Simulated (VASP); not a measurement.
Write the native input for VASP 6.6.1 that does the following.

```
Task                : relaxation of cell and atoms
Functional          : PBEsol
Potentials or basis : VASP PAW PBE potentials, recommended
Cutoff              : 300 eV
k mesh              : 16 × 16 × 16
Occupations         : gaussian, width 0.1 eV
Spin                : no spin polarisation
Potential folders   : Ta Ta_pv, N N
```

The structure of TaN lies in POSCAR:

```
TaN
1.0
    0.0000000000      2.2113230000      2.2113230000
    2.2113230000      0.0000000000      2.2113230000
    2.2113230000      2.2113230000      0.0000000000
Ta N
1 1
Direct
    0.5000000000      0.5000000000      0.5000000000
    0.0000000000      0.0000000000      0.0000000000
```

One way to write it, as run:

INCAR

```
ALGO = Normal ; EDIFF = 1E-7
EDIFFG = -0.005 ; ENCUT = 300
GGA = PS ; IBRION = 2
ISIF = 3 ; ISMEAR = 0
LASPH = True ; LCHARG = False
LREAL = False ; LWAVE = False
NELM = 60 ; NSW = 90
PREC = Accurate ; SIGMA = 0.1
```

KPOINTS

```
k-points
0
Gamma
  16 16 16
```

Potentials or basis: VASP PAW PBE potentials, recommended.

Run with:

```bash
$ cat potpaw_PBE.64/Ta_pv/POTCAR potpaw_PBE.64/N/POTCAR > POTCAR
$ mpirun -np 1 vasp_std > vasp.out
```

It gave:

* Relaxed volume: 10.05 Å³/atom
* Relaxed cell: a = 3.052 Å, b = 3.052 Å, c = 3.052 Å, α = 60.00°, β = 60.00°, γ = 60.00°
* Space group after relaxing: Fm-3m (No. 225)
* Energy gained by relaxing: 75.6 meV/atom
* Ionic steps: 5
* Pressure after relaxing: 0.0 GPa

Caveat: the PAW data sets were made with another functional, which shifts forces and pressure a little.

Run time: 34 s on 1 thread of Intel(R) Xeon(R) Platinum 8488C (Sapphire Rapids), on a shared host, peak memory 0.13 GiB.

Follow-up:

There is a fault in the input of the VASP run above. ENCUT = 300 eV lies below the default cutoff (ENMAX) of the N potential. An incomplete basis shows most in the stress, where it acts as a false pressure (Pulay stress), and so also in a relaxed cell. The usual choice for stresses is about 1.3 times the largest ENMAX.

So the calculation was run again with this line in the INCAR, and nothing else changed:

```
ENCUT = 520
```

|  | first run | second run |
| --- | --- | --- |
| relaxed volume per atom (Å³) | 10.05 | 10.50 |
| relaxed length of the first cell vector (Å) | 3.052 | 3.097 |

With the change the relaxed volume per atom grows by 0.45 Å³ (4.5 %). As far as this setting goes, the second run's values are the better ones. The other settings and the input cell are as before, and weren't tested.

Both runs used VASP 6.6.1, the later one in a build with local bug fixes that don't change this comparison. The second took 42 s on one core of an Intel Xeon 6975P-C, on a shared host.
